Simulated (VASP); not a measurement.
# ZrS2: how numerical settings change the zone-centre modes, part 2 of 3

Aim: test the modes of ZrS2 against the numerical settings. The starting structure is a computed structure from the Materials Project.

VASP 6.6.1.

### 2. Reference modes (continued)

Level of this step: LDA; plane waves and PAW (Zr_sv, S) (VASP).

Parts of OUTCAR (step 2):

```text
ion  position               nearest neighbor table
   1  0.000  0.000  0.000-   2 2.53   3 2.53   2 2.53   3 2.53   3 2.53   2 2.53
   2  0.333  0.667  0.257-   1 2.53   1 2.53   1 2.53
   3  0.667  0.333  0.743-   1 2.53   1 2.53   1 2.53

  LATTYP: Found a hexagonal cell.
 ALAT       =     3.5954420484
 C/A-ratio  =     1.5708503397

 Subroutine GETGRP returns: Found 12 space group operations
 (whereof 12 operations were pure point group operations)

The static configuration has the point symmetry D_3d.

 Found     72 irreducible k-points:

   k-points           NKPTS =     72   k-points in BZ     NKDIM =     72   number of bands    NBANDS=     18

   dimension x,y,z NGX =    28 NGY =   28 NGZ =   40
   dimension x,y,z NGXF=    56 NGYF=   56 NGZF=   80

   ENCUT  =  450.0 eV  33.07 Ry    5.75 a.u.   6.22  6.22  9.77*2*pi/ulx,y,z

   NELECT =      24.0000    total number of electrons

 k-points in reciprocal lattice and weights: Automatic mesh
   0.00000000  0.00000000  0.00000000       0.002
   0.10000000 -0.00000000  0.00000000       0.010
   0.20000000 -0.00000000  0.00000000       0.010
   0.30000000  0.00000000  0.00000000       0.010
   0.40000000  0.00000000  0.00000000       0.010
   0.50000000  0.00000000  0.00000000       0.005
   0.10000000  0.10000000  0.00000000       0.010
   0.20000000  0.10000000  0.00000000       0.020
   0.30000000  0.10000000  0.00000000       0.020
[...]
0.40000000  0.20000000  0.50000000       0.010
   0.30000000  0.30000000  0.50000000       0.010

 average (electrostatic) potential at core
       1 -78.0794       2 -85.6823       3 -85.6823

  Total       -0.0004263     -0.0004263      0.0021470     -0.0000000      0.0000000      0.0000000
  in kB       -0.0108027     -0.0108027      0.0544038     -0.0000000      0.0000000      0.0000000
  external PRESSURE =       0.0109328 kB  Pullay stress =       0.0000000 kB

  energy-cutoff  :      450.00
  volume of cell :       63.23
      direct lattice vectors                 reciprocal lattice vectors
     3.595442048  0.000000000  0.000000000     0.278129917  0.160578383  0.000000000
    -1.797721024  3.113744152  0.000000000     0.000000000  0.321156765  0.000000000
     0.000000000  0.000000000  5.647901363     0.000000000  0.000000000  0.177056916

 POSITION                                       TOTAL-FORCE (eV/Angst)
 -----------------------------------------------------------------------------------
      0.00000      0.00000      0.00000         0.000000      0.000000      0.000000
     -0.00000      2.07583      1.45304         0.000000     -0.000000      0.000416
      1.79772      1.03791      4.19486        -0.000000      0.000000     -0.000416
 -----------------------------------------------------------------------------------
    total drift:                               -0.000000      0.000000      0.000000

 MACROSCOPIC STATIC DIELECTRIC TENSOR (including local field effects in DFT)
 ------------------------------------------------------
          13.749021     0.000000     0.000000
          -0.000000    13.749021     0.000000
           0.000000     0.000000     7.563300
 ------------------------------------------------------

 PIEZOELECTRIC TENSOR (including local field effects)  for field in x, y, z        (C/m^2)
          XX          YY          ZZ          XY          YZ          ZX
  --------------------------------------------------------------------------------
  x     0.00000     0.00000     0.00000     0.00000     0.00000     0.00000
  y     0.00000     0.00000     0.00000     0.00000     0.00000     0.00000
  z     0.00000     0.00000     0.00000     0.00000     0.00000     0.00000

 BORN EFFECTIVE CHARGES (including local field effects) (in |e|, cummulative output)
 ---------------------------------------------------------------------------------
 ion    1
    1     7.17785     0.00000     0.00000
    2     0.00000     7.17785     0.00000
    3     0.00000     0.00000     2.24450
 ion    2
    1    -3.58893     0.00000     0.00000
    2     0.00000    -3.58893    -0.00000
    3    -0.00000    -0.00000    -1.12225
 ion    3
    1    -3.58893     0.00000     0.00000
    2     0.00000    -3.58893    -0.00000
    3     0.00000    -0.00000    -1.12225

 Eigenvectors and eigenvalues of the dynamical matrix
 ----------------------------------------------------

   1 f  =    9.794778 THz    61.542403 2PiTHz  326.718615 cm-1    40.507927 meV
             X         Y         Z           dx          dy          dz
      0.000000  0.000000  0.000000    -0.000000    0.000000   -0.642668
     -0.000000  2.075829  1.453042    -0.000000    0.000000    0.541746
      1.797721  1.037915  4.194860     0.000000   -0.000000    0.541746

   2 f  =    9.623296 THz    60.464953 2PiTHz  320.998606 cm-1    39.798737 meV
             X         Y         Z           dx          dy          dz
      0.000000  0.000000  0.000000    -0.000000    0.000000    0.000000
     -0.000000  2.075829  1.453042    -0.000000    0.000000    0.707107
      1.797721  1.037915  4.194860     0.000000   -0.000000   -0.707107

   3 f  =    7.646057 THz    48.041592 2PiTHz  255.045003 cm-1    31.621536 meV
             X         Y         Z           dx          dy          dz
      0.000000  0.000000  0.000000     0.000000    0.000000   -0.000000
     -0.000000  2.075829  1.453042     0.707107    0.000008    0.000000
      1.797721  1.037915  4.194860    -0.707107   -0.000008   -0.000000

   4 f  =    7.646057 THz    48.041592 2PiTHz  255.045003 cm-1    31.621536 meV
             X         Y         Z           dx          dy          dz
      0.000000  0.000000  0.000000     0.000000   -0.000000   -0.000000
     -0.000000  2.075829  1.453042     0.000008   -0.707107    0.000000
      1.797721  1.037915  4.194860    -0.000008    0.707107    0.000000

   5 f  =    4.970545 THz    31.230853 2PiTHz  165.799524 cm-1    20.556512 meV
             X         Y         Z           dx          dy          dz
      0.000000  0.000000  0.000000    -0.650747    0.000002    0.000000
     -0.000000  2.075829  1.453042     0.536902   -0.000002   -0.000000
      1.797721  1.037915  4.194860     0.536902   -0.000002    0.000000

   6 f  =    4.970545 THz    31.230853 2PiTHz  165.799524 cm-1    20.556512 meV
             X         Y         Z           dx          dy          dz
      0.000000  0.000000  0.000000     0.000002    0.650747   -0.000000
     -0.000000  2.075829  1.453042    -0.000002   -0.536902   -0.000000
      1.797721  1.037915  4.194860    -0.000002   -0.536902   -0.000000

   7 f/i=    0.002146 THz     0.013484 2PiTHz    0.071586 cm-1     0.008876 meV
             X         Y         Z           dx          dy          dz
      0.000000  0.000000  0.000000     0.000000    0.000000    0.766145
     -0.000000  2.075829  1.453042     0.000000    0.000000    0.454435
      1.797721  1.037915  4.194860     0.000000    0.000000    0.454435

   8 f/i=    0.053738 THz     0.337644 2PiTHz    1.792497 cm-1     0.222241 meV
             X         Y         Z           dx          dy          dz
      0.000000  0.000000  0.000000    -0.026319   -0.758839    0.000000
     -0.000000  2.075829  1.453042    -0.015950   -0.459871    0.000000
      1.797721  1.037915  4.194860    -0.015950   -0.459871    0.000000

   9 f/i=    0.053738 THz     0.337644 2PiTHz    1.792497 cm-1     0.222241 meV
             X         Y         Z           dx          dy          dz
      0.000000  0.000000  0.000000    -0.758839    0.026319    0.000000
     -0.000000  2.075829  1.453042    -0.459871    0.015950    0.000000
      1.797721  1.037915  4.194860    -0.459871    0.015950    0.000000

 MACROSCOPIC STATIC DIELECTRIC TENSOR IONIC CONTRIBUTION
 ------------------------------------------------------
          38.301349     0.000000    -0.000000
           0.000000    38.301349    -0.000000
          -0.000000    -0.000000     0.975083
 ------------------------------------------------------

 ELASTIC MODULI CONTR FROM IONIC RELAXATION (kBar)
 Direction    XX          YY          ZZ          XY          YZ          ZX
 --------------------------------------------------------------------------------
 XX        -547.4602   -334.3773   -665.9889      0.0000    296.5212     -0.0000
 YY        -334.3773   -547.4602   -665.9889      0.0000   -296.5212     -0.0000
 ZZ        -665.9889   -665.9889  -1005.9478      0.0000     -0.0000     -0.0000
 XY           0.0000      0.0000      0.0000   -106.5415      0.0000    265.1542
 YZ         296.5212   -296.5212     -0.0000      0.0000   -825.2640     -0.0000
 ZX          -0.0000     -0.0000     -0.0000    265.1542     -0.0000   -659.9004
 --------------------------------------------------------------------------------

 PIEZOELECTRIC TENSOR IONIC CONTR  for field in x, y, z        (C/m^2)
          XX          YY          ZZ          XY          YZ          ZX
  --------------------------------------------------------------------------------
  x    -0.00000    -0.00000    -0.00000     0.00000     0.00000    -0.00000
  y    -0.00000     0.00000    -0.00000    -0.00000     0.00000     0.00000
  z    -0.00000    -0.00000    -0.00000    -0.00000     0.00000     0.00000
```

Energies printed during the response cycles are not total energies of the cell.

Reference: the zone-centre modes are A2u 326.7, A1g 321.0, Eg 255.0, Eu 165.8 cm⁻¹.

### 3. Modes with a 5×5×3 mesh

Against step 2 the input has a 5×5×3 mesh.

INCAR

```
SYSTEM = ZrS2
PREC = Accurate
ENCUT = 450
EDIFF = 1E-08
NELM = 100
ISMEAR = 0
SIGMA = 0.03
LREAL = .FALSE.
ALGO = Normal
GGA = CA
NBANDS = 18
LORBIT = 11
LWAVE = .FALSE.
LCHARG = .FALSE.
KPAR = 2
IBRION = 8
LEPSILON = .TRUE.
ISIF = 2
```

POSCAR

```
ZrS2
1.0
    3.5954420484      0.0000000000      0.0000000000
   -1.7977210242      3.1137441517      0.0000000000
    0.0000000000      0.0000000000      5.6479013631
Zr S
1 2
Direct
    0.0000000000      0.0000000000      0.0000000000
    0.3333333333      0.6666666667      0.2572710924
    0.6666666667      0.3333333333      0.7427289076
```

KPOINTS

```
Automatic mesh
0
Gamma
5 5 3
0 0 0
```

PAW data sets: Zr_sv and S (LDA family, release 64).

Run with:

```
$ mpirun -np 2 vasp_std
```

Output:

```text
[... set-up lines as in an earlier step ...]
 entering main loop
       N       E                     dE             d eps       ncg     rms          rms(c)
DAV:   1     0.153395018362E+03    0.15340E+03   -0.11232E+04   432   0.112E+03
DAV:   2    -0.169426706744E+02   -0.17034E+03   -0.16679E+03   562   0.276E+02
DAV:   3    -0.252179189292E+02   -0.82752E+01   -0.82453E+01   756   0.570E+01
DAV:   4    -0.253194493677E+02   -0.10153E+00   -0.10145E+00   570   0.625E+00
[...]
DAV:  13    -0.233623777240E+02    0.16902E-05   -0.69394E-06   490   0.151E-02    0.767E-03
DAV:  14    -0.233623777283E+02   -0.43683E-08   -0.31721E-07   634   0.310E-03    0.246E-03
DAV:  15    -0.233623777216E+02    0.67682E-08   -0.31275E-08   482   0.110E-03
   1 F= -.23362378E+02 E0= -.23362378E+02  d E =-.261676E-32
 Linear response reoptimize wavefunctions to high precision
DAV:   1    -0.233623777228E+02   -0.12262E-08   -0.87452E-09   558   0.554E-04
DAV:   2    -0.233623777228E+02   -0.19554E-10   -0.95800E-11   278   0.702E-05
 Linear response G [H, r] |phi>, progress :
  Direction:   1
[...]
RMM:  19    -0.103840780167E+00    0.35907E-09   -0.34749E-08  3022   0.199E-05    0.423E-07
 first order change of Fermi-energy  -0.28429E-04
 force on displaced ion       2 direction 1 :  -4.448   0.000   0.001
 Born effective charge ion    2 direction 1 :  -4.857  -0.000  -0.000
 Linear response progress:
  Degree of freedom:   4/  4
       N       E                     dE             d eps       ncg     rms          rms(c)
RMM:   1    -0.136398851224E+00   -0.13640E+00   -0.12113E-01  1074   0.176E+00
RMM:   2    -0.122103645861E+00    0.14295E-01   -0.10692E-02   816   0.519E-01    0.242E-01
RMM:   3    -0.122418136036E+00   -0.31449E-03   -0.12308E-03   845   0.175E-01    0.141E-01
RMM:   4    -0.122661224620E+00   -0.24309E-03   -0.28551E-04   898   0.708E-02    0.627E-02
[...]
RMM:  20    -0.122786294108E+00    0.13329E-07   -0.76691E-08   828   0.258E-05    0.380E-07
RMM:  21    -0.122786272535E+00    0.21573E-07   -0.99984E-08   803   0.256E-05    0.244E-07
RMM:  22    -0.122786277762E+00   -0.52266E-08   -0.80361E-08   788   0.254E-05    0.134E-07
 first order change of Fermi-energy   0.26984E+01
 force on displaced ion       2 direction 3 :  -0.000  -0.000  -9.796
 Born effective charge ion    2 direction 3 :   0.000   0.000  -1.232
 Born effective charges drift removed
 Linear response finished
```

Wall time 2.8 min (2 MPI ranks of AMD EPYC 9R45, shared host); peak memory 0.47 GiB; 5.5 min of CPU time.

OUTCAR, selected parts (step 3):

```text
  Total        0.1675586      0.1675586     -0.0727918     -0.0000000      0.0000000      0.0000000
  in kB        4.2457567      4.2457567     -1.8444671     -0.0000000      0.0000000      0.0000000
  external PRESSURE =       2.2156821 kB  Pullay stress =       0.0000000 kB

 POSITION                                       TOTAL-FORCE (eV/Angst)
 -----------------------------------------------------------------------------------
      0.00000      0.00000      0.00000         0.000000      0.000000      0.000000
     -0.00000      2.07583      1.45304         0.000000     -0.000000     -0.024182
      1.79772      1.03791      4.19486        -0.000000      0.000000      0.024182
 -----------------------------------------------------------------------------------
    total drift:                               -0.000000      0.000000      0.000000

 MACROSCOPIC STATIC DIELECTRIC TENSOR (including local field effects in DFT)
 ------------------------------------------------------
          18.689867     0.000000    -0.000000
           0.000000    18.689867     0.000000
           0.000000     0.000000     7.951077
 ------------------------------------------------------

 MACROSCOPIC STATIC DIELECTRIC TENSOR IONIC CONTRIBUTION
 ------------------------------------------------------
          91.475033    -0.000000    -0.000000
          -0.000000    91.475033     0.000000
          -0.000000     0.000000     1.143256
 ------------------------------------------------------

[... 1 part as in an earlier step ...]

[... 1 further part left out ...]
```

With a 5×5×3 mesh the modes are A2u 326.8, A1g 321.6, Eg 254.6, Eu 135.6 cm⁻¹; the largest shift is -30.2 cm⁻¹, in Eu, from the reference.

### 4. Modes with a cutoff of 260 eV

Against step 2 the input has ENCUT = 260.

INCAR: that of step 3 with these lines changed.

```diff
@@ -2,3 +2,3 @@
 PREC = Accurate
-ENCUT = 450
+ENCUT = 260
 EDIFF = 1E-08
```

POSCAR is that of step 3.

KPOINTS

```
Automatic mesh
0
Gamma
10 10 6
0 0 0
```

Run with:

```
$ mpirun -np 2 vasp_std
```

Output:

```text
[... set-up lines as in an earlier step ...]
 entering main loop
       N       E                     dE             d eps       ncg     rms          rms(c)
DAV:   1     0.973865178027E+02    0.97387E+02   -0.84312E+03  2664   0.742E+02
DAV:   2    -0.201574582709E+02   -0.11754E+03   -0.11505E+03  3354   0.220E+02
DAV:   3    -0.252207466108E+02   -0.50633E+01   -0.50467E+01  4154   0.419E+01
DAV:   4    -0.253088867539E+02   -0.88140E-01   -0.88091E-01  3654   0.519E+00
[...]
DAV:  13    -0.233784550074E+02    0.15455E-05   -0.37128E-06  2914   0.945E-03    0.877E-03
DAV:  14    -0.233784549440E+02    0.63356E-07   -0.22152E-07  3772   0.239E-03    0.271E-03
DAV:  15    -0.233784549532E+02   -0.91193E-08   -0.27683E-08  2760   0.996E-04
   1 F= -.23378455E+02 E0= -.23378455E+02  d E =-.228095E-21
 Linear response reoptimize wavefunctions to high precision
DAV:   1    -0.233784549478E+02    0.53969E-08   -0.69367E-09  3288   0.449E-04
DAV:   2    -0.233784549477E+02    0.25921E-10   -0.10967E-10  1662   0.621E-05
 Linear response G [H, r] |phi>, progress :
  Direction:   1
[...]
RMM:  17    -0.103209307448E+00   -0.84442E-08   -0.18236E-08 27432   0.455E-05    0.402E-07
 first order change of Fermi-energy  -0.58874E-05
 force on displaced ion       2 direction 1 :  -4.747   0.000   0.000
 Born effective charge ion    2 direction 1 :  -3.579   0.000  -0.000
 Linear response progress:
  Degree of freedom:   4/  4
       N       E                     dE             d eps       ncg     rms          rms(c)
RMM:   1    -0.134765689370E+00   -0.13477E+00   -0.10633E-01  6518   0.175E+00
RMM:   2    -0.121715133670E+00    0.13051E-01   -0.10886E-02  5014   0.492E-01    0.244E-01
RMM:   3    -0.122012285650E+00   -0.29715E-03   -0.11625E-03  5069   0.165E-01    0.141E-01
RMM:   4    -0.122266089708E+00   -0.25380E-03   -0.32286E-04  5575   0.697E-02    0.625E-02
[...]
RMM:  22    -0.122385402754E+00   -0.12828E-07   -0.21284E-08  4782   0.515E-05    0.199E-07
RMM:  23    -0.122385386992E+00    0.15761E-07    0.34831E-08  4700   0.514E-05    0.154E-07
RMM:  24    -0.122385387914E+00   -0.92116E-09    0.21650E-08  4611   0.514E-05    0.366E-07
 first order change of Fermi-energy  -0.47695E+00
 force on displaced ion       2 direction 3 :   0.000   0.000  -9.750
 Born effective charge ion    2 direction 3 :   0.000  -0.000  -1.108
 Born effective charges drift removed
 Linear response finished
```

Wall time 6.4 min (2 MPI ranks); peak memory 0.68 GiB.

Parts of OUTCAR (step 4):

```text
  Total       -0.3021477     -0.3021477     -0.3192600     -0.0000000      0.0000000      0.0000000
  in kB       -7.6560994     -7.6560994     -8.0897076     -0.0000000      0.0000000      0.0000000
  external PRESSURE =      -7.8006355 kB  Pullay stress =       0.0000000 kB

 POSITION                                       TOTAL-FORCE (eV/Angst)
 -----------------------------------------------------------------------------------
      0.00000      0.00000      0.00000        -0.000000     -0.000000      0.000000
     -0.00000      2.07583      1.45304         0.000000     -0.000000      0.016453
      1.79772      1.03791      4.19486        -0.000000      0.000000     -0.016453
 -----------------------------------------------------------------------------------
    total drift:                                0.000000      0.000000      0.000000

 MACROSCOPIC STATIC DIELECTRIC TENSOR (including local field effects in DFT)
 ------------------------------------------------------
          13.676125     0.000000     0.000000
          -0.000000    13.676125     0.000000
          -0.000000     0.000000     7.547100
 ------------------------------------------------------

 MACROSCOPIC STATIC DIELECTRIC TENSOR IONIC CONTRIBUTION
 ------------------------------------------------------
          38.589265    -0.000000     0.000000
          -0.000000    38.589265    -0.000000
           0.000000    -0.000000     0.967891
 ------------------------------------------------------

[... 1 part as in an earlier step ...]

[... 1 further part left out ...]
```

The log as kept lacks single lines of electronic cycles.

With a cutoff of 260 eV the modes are A2u 326.3, A1g 320.7, Eg 254.4, Eu 164.8 cm⁻¹; the largest shift is -1.0 cm⁻¹, in Eu, from the reference.

### Rerun: too coarse a k mesh for the dielectric tensor

The dielectric tensor of the phonon run in step 3 comes from a 5×5×3 mesh. It converges far more slowly with the k mesh than the energy does, because the transitions with the least energy weigh most and often lie in a small part of the zone. VASP doesn't warn of that, so only denser meshes can show it.

The rerun has a denser mesh (without the modes, to save time). It turns LASPH on too, which matters little in the LDA. Changes to INCAR:

```diff
-IBRION = 8
+LASPH = .TRUE.
```

KPOINTS:

```
Automatic mesh
0
Gamma
20 20 12
0 0 0
```

VASP rounds the bands to 24 for these ranks. The runs side by side:

| run | k mesh | ε∞ xx | ε∞ zz | wall time |
| --- | --- | --- | --- | --- |
| first run | 5×5×3 | 18.690 | 7.951 | 2.8 min |
| the same again | 5×5×3 | 18.690 | 7.951 | 57 s |
| test | 8×8×5 | 14.559 | 7.589 | 95 s |
| test | 10×10×6 | 13.749 | 7.563 | 2.3 min |
| test | 15×15×9 | 13.265 | 7.542 | 6.3 min |
| rerun | 20×20×12 | 13.222 | 7.541 | 12 min |

The last step of the series changes these results by at most 0.044 in ε∞, which is about how well the rerun is converged in this setting. The first run was on 2 MPI ranks of AMD EPYC 9R45 (Zen 5), shared host. The new runs used another build of VASP 6.6.1, on 16 MPI ranks of AMD EPYC (Zen 3) in a virtual machine, shared host.

The same test was made on these other runs of the study:

| run | quantity | first | rerun | wall time, on various hosts |
| --- | --- | --- | --- | --- |
| LDA phonon run, 10×10×6 mesh, ENCUT 450 eV, rerun on 20×20×12, with LASPH turned on too | ε∞ xx | 13.749 | 13.222 | 15 min (2 ranks) → 6.3 min (16 ranks) |
|  | Born charge xx of the first Zr (e) | 7.178 | 7.062 |  |
| LDA phonon run, 10×10×6 mesh, ENCUT 260 eV (step 4), rerun on 20×20×12, with LASPH turned on too | ε∞ xx | 13.676 | 13.160 | 6.4 min (2 ranks) → 3.9 min (16 ranks) |
|  | ε∞ zz | 7.547 | 7.525 |  |

ε∞ xx goes from 18.690 to 13.222 (-29.3 %) and ε∞ zz goes from 7.951 to 7.541 (-5.2 %). These values supersede the first ones. Other numbers and conclusions that rest on the first run may be off too.

(Part 2 of 3 ends here.)

[Lines on the potential files, build, host, timing and source positions are cut from VASP's logs without a mark.]

[Logs are printed without paths, hosts, clocks, repeated set-up lines and the standing remarks that a program may print on its own settings, such as how far it seeks lower states.]

[Hosts, paths, dates, database ids (printed as entryN), source tags and the programs' standing remarks are cut or masked in the printed files.]
